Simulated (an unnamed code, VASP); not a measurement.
# Cross-check of ZnSe between VASP and the unnamed code

Wanted: the spread between two codes on one cell, functional and k mesh. Of the first pair: The structure shown is the end of the unnamed-code relaxation below.

Method: plane waves, with VASP 6.6.1 beside it; PBEsol, in the unnamed code.

### 1. Starting point

The cell holds 2 atoms: 1 Zn and 1 Se. Its edges and angles: a = 4.031 Å, b = 4.031 Å, c = 24.200 Å, α = 90.0°, β = 90.0°, γ = 120.0°. Vacuum lies along c.

Coordinates:

```cif
data_structure
_symmetry_space_group_name_H-M 'P 1'
_symmetry_Int_Tables_number 1
_cell_length_a 4.0314
_cell_length_b 4.0314
_cell_length_c 24.2000
_cell_angle_alpha 90.000
_cell_angle_beta 90.000
_cell_angle_gamma 120.000
_cell_volume 340.61
loop_
_atom_site_label
_atom_site_type_symbol
_atom_site_fract_x
_atom_site_fract_y
_atom_site_fract_z
_atom_site_occupancy
Zn1 Zn 0.33333 0.66667 0.41709 1
Se2 Se 0.66667 0.33333 0.40935 1
```

### 2. The unnamed code: relaxation, PBEsol

The unnamed code runs on its PAW soft_1 files.

This run makes the geometry at which the two programs are then compared.

input.yaml reads:

```yaml
crystal:
  lattice:
    - [4.0314105662, 0.0, 0.0]
    - [-2.0157052831, 3.4913039634, 0.0]
    - [0.0, 0.0, 24.2]
  atoms:
    - { symbol: Zn, position: [0.3333333333, 0.6666666667, 0.4170930922] }
    - { symbol: Se, position: [0.6666666667, 0.3333333333, 0.4093531888] }
  periodic: [true, true, false]
kpoints:
  mp_grid: { grid: [9, 9, 1] }
hamiltonian:
  xc: pbesol
  pseudopotentials: { kind: paw, paw: { folder: soft_1 }, xc_functional: pbe }
scf:
  occupations: { method: fixed }
output:
  forces: true
  stress: true
  eigenvalues: true
  write_density: true
  write_potential: true
  elf: true
  volumetric_format: npy
relax:
  adjacent_minimum: "off"
  f_tol: 0.001
  max_steps: 60
  cell: { stress_2d_tol: 0.002 }
```

Run with:

```console
dft run input.yaml --threads 4 --pin off --max-ram 16384MiB --backend cpu --events-out ev --progress --plain --runs-dir out
```

Numbers of over 12 decimals in the logs are rounded to 6 here.

The program printed:

```text
Engine: dft, aarch64-unknown-linux-gnu
Pseudopotentials: kind: paw
Pseudopotential: Zn, paw, valence charge 12, recommended cutoff 420 eV (normal), soft_1/Zn.paw
Pseudopotential: Se, paw, valence charge 16, recommended cutoff 420 eV (normal), soft_1/Se.paw
Functional definition: PBEsol
  exchange = pbesol_x
  correlation = pbesol_c
Crystal: 2 atoms, lattice volume = 340.612 Å³
Basis set: ecut = 420 eV, 6693 PW (Γ), exchange–correlation on 54×54×324 points (8 copies of the dense FFT grid, shifted against one another)
Bands: 18, of which v1, the nominal top of the filled ones, is band 14 counted from 1 (13 counted from 0)
Symmetry: 6 space group operations
Space group: P3m1 (ITA 156), of the structure as read, at distance tolerance 7.0e-5 Å
k-points: 12 of 81 (time reversal used)
Non-local potential: Zn, projectors of the file, l = 0: 2, l = 1: 2, l = 2: 3, l = 3: 1
Non-local potential: Se, projectors of the file, l = 0: 2, l = 1: 2, l = 2: 3, l = 3: 1
PAW form: soft (Blöchl's): semilocal exchange-correlation on the pseudo side does not see the compensation charge
PAW frozen core: Zn, regenerated for the run's functional, and the local potential with it (the file was generated under x = pbe(κ = 0.804, μ = 0.219515), c = pbe(β = 0.066725))
PAW frozen core: Se, regenerated for the run's functional, and the local potential with it (the file was generated under x = pbe(κ = 0.804, μ = 0.219515), c = pbe(β = 0.066725))
PAW one-centre angular grid: Zn, 590 points (default); XC on 64 Gauss nodes
PAW one-centre angular grid: Se, 590 points (default); XC on 64 Gauss nodes
Initial density: superposition of atomic densities (neutral atoms: chi_scale 0, normalization atom)
Initial wavefunctions: pseudopotential atomic-orbital guess
Functional: x = pbesol(κ = 0.804, μ = 0.123457), c = pbesol(β = 0.046)
SCF iter   1: F=—  HF=-8706.288995 eV  |F-HF|=—  |Δ(HF+E_count)|=         —  Δρ=1.59e-2  dr2=1.43e0  ethr=3.10e-3  ⟨swp⟩=5.9  Hψ=1130  notcnv=0  defer=21
preconditioner: auto → none  [insulator: Δε(μ)=2.223 eV  Ē_g=10.608 eV  n_scr=12 (ndim 8)  ℏωp=8.5 eV  f_vac=0.811  ε∞_Penn≈1.6]
SCF iter   2: F=—  HF=-8705.941010 eV  |F-HF|=—  |Δ(HF+E_count)|=   3.48e-1  Δρ=1.22e-2  dr2=3.28e-1  ethr=3.10e-3  ⟨swp⟩=3.7  Hψ=519  notcnv=0  defer=23
SCF iter   3: F=—  HF=-8705.839512 eV  |F-HF|=—  |Δ(HF+E_count)|=   1.01e-1  Δρ=3.24e-3  dr2=3.60e-2  ethr=1.17e-3  ⟨swp⟩=3.3  Hψ=523  notcnv=0  defer=24
SCF iter   4: F=—  HF=-8705.834824 eV  |F-HF|=—  |Δ(HF+E_count)|=   4.69e-3  Δρ=1.49e-3  dr2=7.17e-3  ethr=1.29e-4  ⟨swp⟩=3.2  Hψ=548  notcnv=0  defer=24
SCF iter   5: F=—  HF=-8705.834270 eV  |F-HF|=—  |Δ(HF+E_count)|=   5.54e-4  Δρ=6.12e-4  dr2=1.04e-3  ethr=2.56e-5  ⟨swp⟩=4.0  Hψ=390  notcnv=0  defer=24
SCF iter   6: F=—  HF=-8705.834190 eV  |F-HF|=—  |Δ(HF+E_count)|=   7.98e-5  Δρ=1.13e-4  dr2=1.28e-4  ethr=3.70e-6  ⟨swp⟩=3.9  Hψ=495  notcnv=0  defer=24
SCF iter   7: F=—  HF=-8705.834169 eV  |F-HF|=—  |Δ(HF+E_count)|=   2.13e-5  Δρ=4.89e-5  dr2=4.81e-6  ethr=4.59e-7  ⟨swp⟩=2.3  Hψ=332  notcnv=0  defer=24
SCF iter   8: F=—  HF=-8705.834198 eV  |F-HF|=—  |Δ(HF+E_count)|=   2.92e-5  Δρ=9.91e-6  dr2=2.95e-7  ethr=1.72e-8  ⟨swp⟩=2.8  Hψ=402  notcnv=0  defer=24
iter 9 did not close the SCF: its close was put off until two iterations running show no level that it waits for move by more than its bar (scf_convergence_deferred on its scf_iter line)
SCF iter   9: F=-8705.834198 eV  HF=-8705.834198 eV  |F-HF|=7.70e-8  |Δ(HF+E_count)|=   2.48e-7  Δρ=3.94e-6  dr2=4.03e-8  ethr=3.57e-10  ⟨swp⟩=21.7  Hψ=2457  notcnv=0
[...]
SCF 1 converged in 11 iterations: F = -8705.834198 eV  dr2 = 4.70e-11
  greatest PAW one-centre occupation: 1.000 electrons in one spin orbital (limit 2), on the Se atom at site 1 (counted from 0), in its partial waves of l = 2
relax step   1: F+E_penalty+E_count = -8705.83419789 eV  Δ(F+E_penalty+E_count) = +0.000e0 eV  max|allowed force component| = 8.067e-4 eV/Å  Δτ_max = 0.0000 Å  P = +0.002 N/m  Ω = 340.612 Å³  fix = [c, alpha, beta]  reactions: c +0.000 N/m  (11 SCF iters, dr2 threshold 1.00e-7 eV, accepted)
Initial density: handed on by an earlier stage of this run
Initial wavefunctions: pseudopotential atomic-orbital guess (no wavefunctions were taken with the density)
iter 1 solved again at ethr=1.23e-7 eV; its pass at ethr=3.10e-3 eV (dr2=3.44e-5 eV) is discarded
SCF iter   1: F=—  HF=-8705.834172 eV  |F-HF|=—  |Δ(HF+E_count)|=         —  Δρ=6.55e-7  dr2=6.54e-10  ethr=1.23e-7  ⟨swp⟩=5.3  Hψ=2007  notcnv=0  defer=24
eigensolver tolerance schedule: the retry pair's looser diagonalisation over-reported the residual by 52650.12 of it (diagonalisation noise at an unbounded share of the residual, at the tolerance the schedule requests for it); recorded, not acted on — ethr = c·dr2/N_el stays at c = 1.0e-1
preconditioner: auto → none  [insulator: Δε(μ)=1.907 eV  Ē_g=11.095 eV  n_scr=12 (ndim 8)  ℏωp=8.5 eV  f_vac=0.817  ε∞_Penn≈1.6]
SCF iter   2: F=—  HF=-8705.834198 eV  |F-HF|=—  |Δ(HF+E_count)|=   2.54e-5  Δρ=8.69e-7  dr2=1.19e-9  ethr=2.34e-12  ⟨swp⟩=6.2  Hψ=834  notcnv=0  defer=24
SCF iter   3: F=—  HF=-8705.834198 eV  |F-HF|=—  |Δ(HF+E_count)|=  4.98e-10  Δρ=3.31e-7  dr2=1.64e-10  ethr=2.34e-12  ⟨swp⟩=2.0  Hψ=297  notcnv=0  defer=24
SCF iter   4: F=—  HF=-8705.834198 eV  |F-HF|=—  |Δ(HF+E_count)|=  2.36e-11  Δρ=2.23e-7  dr2=7.16e-11  ethr=5.86e-13 (applied; sched 1.00e-12)  ⟨swp⟩=2.3  Hψ=295  notcnv=0  defer=24
SCF iter   5: F=—  HF=-8705.834198 eV  |F-HF|=—  |Δ(HF+E_count)|=  3.46e-11  Δρ=8.63e-8  dr2=1.23e-11  ethr=2.56e-13 (applied; sched 1.00e-12)  ⟨swp⟩=2.7  Hψ=374  notcnv=0  defer=24
SCF iter   6: F=—  HF=-8705.834198 eV  |F-HF|=—  |Δ(HF+E_count)|=  2.73e-11  Δρ=5.31e-8  dr2=5.96e-12  ethr=4.40e-14 (applied; sched 1.00e-12)  ⟨swp⟩=3.2  Hψ=336  notcnv=0  defer=24
SCF iter   7: F=—  HF=-8705.834198 eV  |F-HF|=—  |Δ(HF+E_count)|=  3.09e-11  Δρ=2.73e-8  dr2=1.07e-12  ethr=2.13e-14 (applied; sched 1.00e-12)  ⟨swp⟩=2.9  Hψ=328  notcnv=0  defer=24
SCF iter   8: F=—  HF=-8705.834198 eV  |F-HF|=—  |Δ(HF+E_count)|=  1.64e-11  Δρ=1.07e-8  dr2=1.71e-13  ethr=3.84e-15 (applied; sched 1.00e-12)  ⟨swp⟩=2.6  Hψ=355  notcnv=0  defer=24
SCF iter   9: F=-8705.834198 eV  HF=-8705.834198 eV  |F-HF|=2.00e-11  |Δ(HF+E_count)|=  9.09e-12  Δρ=5.13e-9  dr2=3.83e-14  ethr=1.00e-12  ⟨swp⟩=16.7  Hψ=1543  notcnv=0
SCF 2 converged in 9 iterations: F = -8705.834198 eV  dr2 = 3.83e-14
relax step   2: F+E_penalty+E_count = -8705.83419789 eV  Δ(F+E_penalty+E_count) = -5.457e-12 eV  max|allowed force component| = 8.061e-4 eV/Å  Δτ_max = 0.0000 Å  P = +0.002 N/m  Ω = 340.612 Å³  fix = [c, alpha, beta]  reactions: c +0.000 N/m  stress off target by 1.50e-3 N/m on what of the cell is left free  SCF on the basis re-selected at this cell (its energy is not comparable with the rows above)  (9 SCF iters)
basis re-selected at this cell: Δ(F+E_penalty+E_count) = -5.457e-12 eV, ΔP = +0.000 N/m vs the last step (what re-selecting the basis moved, of the pressure what is left beyond the Pulay correction that the steps carried, after the strain that the cell walked since its last selection, with what the two solves' SCF thresholds leave and, on support functions, any second-order correction that the steps lacked; it is no  [...]
SCF converged after 9 iterations
Free energy (F): -8705.834198 eV
Harris-Foulkes:  -8705.834198 eV  (|F-HF|=2.00e-11)
Internal energy: -8705.834198 eV  (E = F + TS)
E sigma→0 (E₀):  -8705.834198 eV
Fermi energy:    -5.972954 eV
--- Per-component energies (eV) ---
  E_band       = -725.302520
  E_kinetic    = 258.160228
  E_local      = -32270.871364  (includes V_loc(G=0)·N_el)
  E_nonlocal   = 468.252361
  E_hartree    = 15784.241550
  E_xc         = -161.412673
  E_vxc        = -140.399811  (∫ρ·V_xc dr)
  E_paw        = -3946.362630  (= ΣΔE_a)
  E_vpaw       = -608.926422  (= ΣTr[D̂ρ^β])
  E_aug_tail   = -0.000618  (compensation charges beyond the density's cutoff)
  E_ewald      = 11160.353140
  E_core_change = 1.805808  (= ΣΔE_core)
  E_smearing   = -0.000000  (= −TS)
  E_closure    = 0.000000  (closes the sum)
  Σ components = -8705.834198   (vs F -8705.834198, Δ=0.00e0)
--- Forces (eV/Å), atoms counted from 1 ---
  atom   1  Zn     0.00000000     0.00000000     0.00080613
  atom   2  Se     0.00000000    -0.00000000    -0.00080612
  max |Σ_I F_I| component: 1.71e-8 eV/Å
--- 2D stress c σ (N/m, compression-positive) ---
        0.001503       0.000000       0.000000
        0.000000       0.001503       0.000000
        0.000000       0.000000       0.000000
  P = ½ c Tr σ = 0.0015 N/m
--- Band table (eV; the first three rows and the last of 12) ---
  k-point 0: bands = [... 10 lower, -11.8322, -7.5381, -5.9730, -5.9730, -4.0655, -0.7769 (-0.7787°), -0.1690, 0.3813]
  k-point 1: bands = [... 10 lower, -11.8259, -7.4382, -6.8871, -6.1852, -3.2257, -0.6443 (-0.6459°), -0.0752, 0.4293]
  k-point 2: bands = [... 10 lower, -11.8119, -8.3169, -7.0656, -6.6605, -2.3915, -0.5595 (-0.5597°), 0.0623, 0.6539]
  k-point 11: bands = [... 10 lower, -11.6356, -10.1423, -8.9346, -6.0189, -1.6578, 0.5640, 1.1644, 2.4956]
  ° read free of the cell's end (the report's vacuum.weakly_bound_levels)
--- Relaxed structure (1 steps of the walk, 1 accepted, 1 SCFs on fresh bases) ---
  F+E_penalty+E_count = -8705.83419789 eV   max|allowed force component| = 8.061e-4 eV/Å   (the final SCF, on the basis selected at the relaxed cell)
  cell:  # Å, volume = 340.6121 Å³
    - [4.031411, 0.0, 0.0]
    - [-2.015705, 3.491304, 0.0]
    - [0.0, 0.0, 24.2]
  atoms:
    - { symbol: Zn, position: [0.333333, 0.666667, 0.4170930922] }
    - { symbol: Se, position: [0.666667, 0.333333, 0.4093531888] }
```

Elapsed: 6 s, on 4 threads of Arm Neoverse V2, shared host; peak memory 0.56 GiB.

Reading the cycles: dr2 is the Hartree energy of the density residual (eV), the measure of convergence; HF is the Harris–Foulkes estimate of the energy, which meets the free energy F at convergence.

### 3. VASP: single point, PBEsol, pair 1

The same cell, functional and mesh now go to VASP, with its own data sets.

Lines of VASP's logs that name or quote its potential files are left out.

INCAR reads:

```
SYSTEM = ZnSe
PREC = Accurate
ENCUT = 400
EDIFF = 1E-06
NELM = 120
ISMEAR = 0
SIGMA = 0.01
LREAL = .FALSE.
ALGO = Normal
GGA = PS
NBANDS = 15
LORBIT = 11
LWAVE = .FALSE.
LCHARG = .FALSE.
ISIF = 2
LDIPOL = .TRUE.
IDIPOL = 3
DIPOL = 0.5 0.5 0.413
LVHAR = .TRUE.
LASPH = .TRUE.
GGA_COMPAT = .FALSE.
EFERMI = MIDGAP
NELMDL = -8
KPAR = 2
```

POSCAR reads:

```
ZnSe
1.0
    4.0314105662      0.0000000000      0.0000000000
   -2.0157052831      3.4913039634      0.0000000000
    0.0000000000      0.0000000000     24.2000000000
Zn Se
1 1
Direct
    0.3333333333      0.6666666667      0.4170930922
    0.6666666667      0.3333333333      0.4093531888
```

KPOINTS reads:

```
Automatic mesh
0
Gamma
9 9 1
0 0 0
```

Potentials, in the order of the species: Zn and Se (PBE family, release 64).

Run with:

```console
mpirun -np 2 vasp_std
```

The program printed:

```text
[banner, memory and clock lines left out]
running    2 mpi-ranks, on    1 nodes
 distrk:  each k-point on    1 cores,    2 groups
 distr:  one band on    1 cores,    1 groups

 POSCAR found type information on POSCAR ZnSe
 POSCAR found :  2 types and       2 ions
|                                                                             |
|               ----> ADVICE to this user running VASP <----                  |
|                                                                             |
|     You enforced a specific xc type in the INCAR file but a different       |
|     [... a line on the potential file left out ...]
|     I HOPE YOU KNOW WHAT YOU ARE DOING!                                     |
|                                                                             |

 LDA part: xc-table for (Slater+PW92), standard interpolation
 POSCAR, INCAR and KPOINTS ok, starting setup
 FFT: planning ... GRIDC
 FFT: planning ... GRID_SOFT
 FFT: planning ... GRID
 WAVECAR not read
 entering main loop
       N       E                     dE             d eps       ncg     rms          rms(c)
DAV:   1     0.843593265113E+02    0.84359E+02   -0.53379E+03   384   0.672E+02
DAV:   2     0.344898476671E+01   -0.80910E+02   -0.78752E+02   438   0.174E+02
DAV:   3    -0.633859505495E+01   -0.97876E+01   -0.97343E+01   410   0.558E+01
DAV:   4    -0.659833756630E+01   -0.25974E+00   -0.25908E+00   465   0.995E+00
DAV:   5    -0.660234509572E+01   -0.40075E-02   -0.40072E-02   430   0.112E+00
DAV:   6    -0.660241960370E+01   -0.74508E-04   -0.74507E-04   458   0.171E-01
DAV:   7    -0.660242134510E+01   -0.17414E-05   -0.17414E-05   479   0.257E-02
DAV:   8    -0.660242138729E+01   -0.42193E-07   -0.42309E-07   369   0.463E-03    0.500E+00
DAV:   9    -0.616801243838E+01    0.43441E+00   -0.11625E+00   545   0.298E+01    0.375E+00
DAV:  10    -0.614235979272E+01    0.25653E-01   -0.43085E-01   479   0.475E+00    0.146E+00
DAV:  11    -0.614138562213E+01    0.97417E-03   -0.99293E-03   444   0.947E-01    0.311E-01
DAV:  12    -0.614115179844E+01    0.23382E-03   -0.31378E-03   466   0.738E-01    0.817E-02
DAV:  13    -0.614130001505E+01   -0.14822E-03   -0.55281E-04   510   0.357E-01    0.427E-02
DAV:  14    -0.614135774253E+01   -0.57727E-04   -0.18743E-04   465   0.140E-01    0.120E-02
DAV:  15    -0.614139294014E+01   -0.35198E-04   -0.31050E-05   472   0.337E-02    0.753E-03
DAV:  16    -0.614150306098E+01   -0.11012E-03   -0.14548E-05   446   0.328E-02    0.584E-03
DAV:  17    -0.614156687768E+01   -0.63817E-04   -0.29831E-06   444   0.905E-03    0.287E-03
DAV:  18    -0.614165244291E+01   -0.85565E-04   -0.10066E-05   430   0.193E-02    0.204E-03
DAV:  19    -0.614169086011E+01   -0.38417E-04   -0.17022E-06   366   0.935E-03    0.999E-04
DAV:  20    -0.614170313836E+01   -0.12278E-04   -0.24930E-07   362   0.277E-03    0.929E-04
DAV:  21    -0.614171687305E+01   -0.13735E-04   -0.38309E-07   338   0.221E-03    0.411E-04
DAV:  22    -0.614171892833E+01   -0.20553E-05   -0.24012E-08   362   0.131E-03    0.206E-04
DAV:  23    -0.614172151898E+01   -0.25907E-05   -0.69489E-08   320   0.895E-04    0.145E-04
DAV:  24    -0.614172210885E+01   -0.58986E-06   -0.11118E-08   376   0.485E-04
   1 F= -.61417221E+01 E0= -.61417221E+01  d E =0.000000E+00
```

Hardware: 2 MPI ranks of Intel Xeon Platinum 8375C at 2.90GHz (Ice Lake), shared host.

Parts of OUTCAR (step 3):

```text
ion  position               nearest neighbor table
   1  0.333  0.667  0.417-   2 2.34   2 2.34   2 2.34
   2  0.667  0.333  0.409-   1 2.34   1 2.34   1 2.34

  LATTYP: Found a hexagonal cell.
 ALAT       =     4.0314105662
 C/A-ratio  =     6.0028616790

 Subroutine GETGRP returns: Found  6 space group operations
 (whereof  6 operations were pure point group operations)

The static configuration has the point symmetry C_3v.

 Found     12 irreducible k-points:

   k-points           NKPTS =     12   k-points in BZ     NKDIM =     12   number of bands    NBANDS=     15

   dimension x,y,z NGX =    28 NGY =   28 NGZ =  160
   dimension x,y,z NGXF=    56 NGYF=   56 NGZF=  320

   ENCUT  =  400.0 eV  29.40 Ry    5.42 a.u.   6.57  6.57 39.46*2*pi/ulx,y,z

   NELECT =      18.0000    total number of electrons

 k-points in reciprocal lattice and weights: Automatic mesh
   0.00000000  0.00000000  0.00000000       0.012
   0.11111111 -0.00000000  0.00000000       0.074
   0.22222222  0.00000000  0.00000000       0.074
   0.33333333  0.00000000  0.00000000       0.074
   0.44444444  0.00000000  0.00000000       0.074
   0.11111111  0.11111111  0.00000000       0.074
   0.22222222  0.11111111  0.00000000       0.148
   0.33333333  0.11111111  0.00000000       0.148
   0.44444444  0.11111111  0.00000000       0.074
   0.22222222  0.22222222  0.00000000       0.074
   0.33333333  0.22222222  0.00000000       0.148
   0.33333333  0.33333333  0.00000000       0.025

 dipolmoment           0.000000      0.000000     -0.029914 electrons x Angstroem

 average (electrostatic) potential at core
       1 -43.2405       2 -61.8131

 E-fermi :  -4.0869

 k-point     1 :       0.0000    0.0000    0.0000
  band No.  band energies     occupation
    ...
      5     -10.9826      2.00000
      6     -10.8934      2.00000
      7      -6.6090      2.00000
      8      -5.0437      2.00000
      9      -5.0437      2.00000
     10      -3.1301      0.00000
     11       0.1557      0.00000
     12       0.7555      0.00000
     13       0.9489      0.00000
     14       1.5329      0.00000
    ...

 k-point     2 :       0.1111   -0.0000    0.0000
  band No.  band energies     occupation
    ...
      5     -10.9839      2.00000
      6     -10.8871      2.00000
      7      -6.5089      2.00000
      8      -5.9590      2.00000
      9      -5.2558      2.00000
     10      -2.2886      0.00000
     11       0.2886      0.00000
     12       0.8505      0.00000
     13       1.0901      0.00000
     14       1.3823      0.00000
    ...

 k-point     3 :       0.2222    0.0000    0.0000
  band No.  band energies     occupation
    ...
      5     -10.9870      2.00000
      6     -10.8731      2.00000
      7      -7.3890      2.00000
      8      -6.1367      2.00000
      9      -5.7303      2.00000
     10      -1.4562      0.00000
     11       0.3721      0.00000
     12       0.9910      0.00000
     13       1.4685      0.00000
     14       1.7637      0.00000
    ...

  Total        0.0358114      0.0358114     -0.0726590      0.0000000      0.0000000      0.0000000
  in kB        0.1684501      0.1684501     -0.3417748      0.0000000      0.0000000      0.0000000
  external PRESSURE =      -0.0016249 kB  Pullay stress =       0.0000000 kB

  energy-cutoff  :      400.00
  volume of cell :      340.61
      direct lattice vectors                 reciprocal lattice vectors
     4.031410566  0.000000000  0.000000000     0.248052135  0.143212967  0.000000000
    -2.015705283  3.491303963  0.000000000     0.000000000  0.286425934  0.000000000
     0.000000000  0.000000000 24.200000000     0.000000000  0.000000000  0.041322314

 POSITION                                       TOTAL-FORCE (eV/Angst)
 -----------------------------------------------------------------------------------
     -0.00000      2.32754     10.09365        -0.000000     -0.000000      0.006972
      2.01571      1.16377      9.90635         0.000000      0.000000     -0.006972
 -----------------------------------------------------------------------------------
    total drift:                               -0.000002      0.000002     -0.000001

  FREE ENERGIE OF THE ION-ELECTRON SYSTEM (eV)
  ---------------------------------------------------
  free  energy   TOTEN  =        -6.1417221088 eV

  energy  without entropy=       -6.1417221088  energy(sigma->0) =       -6.14172211

 vacuum level on the upper side and lower side of the slab         0.739         1.123

 total charge
# of ion       s       p       d       tot
------------------------------------------
    1        0.576   0.448   9.781  10.805
    2        1.429   2.440   0.030   3.899
--------------------------------------------------
tot          2.005   2.888   9.811  14.704

[... 3 further parts left out ...]
```

The gap is read on the k-mesh alone, so it is an upper bound where the band edges lie off the mesh. The PAW data sets were made with PBE, which is usual practice but a small mismatch for other functionals.

### 4. Side by side

Known differences besides the potentials themselves: fixed occupations in the unnamed code, narrow Gaussian smearing in VASP; the unnamed code cuts the interaction across the vacuum, VASP repeats the sheet with a dipole correction (LDIPOL); the data sets hold 28 valence electrons in the unnamed code (on its PAW soft_1 files) and 18 in VASP; the cutoff is 420 eV in the unnamed code and 400 eV in VASP; the unnamed code makes its cores anew for this functional, VASP keeps those of its PBE data sets. Total energies have different zeros and are not compared.

Compared:

| quantity | unnamed code | VASP | difference |
| --- | --- | --- | --- |
| gap on the k mesh (eV) | 1.907 | 1.914 | -0.006 |

The largest component of a force difference here is 6 meV/Å. A gap on the mesh is an upper bound, since the band edges may lie between its points. Where the cell holds vacuum, a pressure given here is an average over it and none of the material.

(Part 1 of 2 ends here.)

[Lines on the potential files, build, host, timing and source positions are cut from VASP's logs without a mark.]

[Logs are printed without paths, hosts, clocks, repeated set-up lines and the standing remarks that a program may print on its own settings, such as how far it seeks lower states.]

[Hosts, paths, dates, database ids (printed as entryN), source tags and the programs' standing remarks are cut or masked in the printed files.]

[VASP runs that did not converge can be left out without a line of their own.]
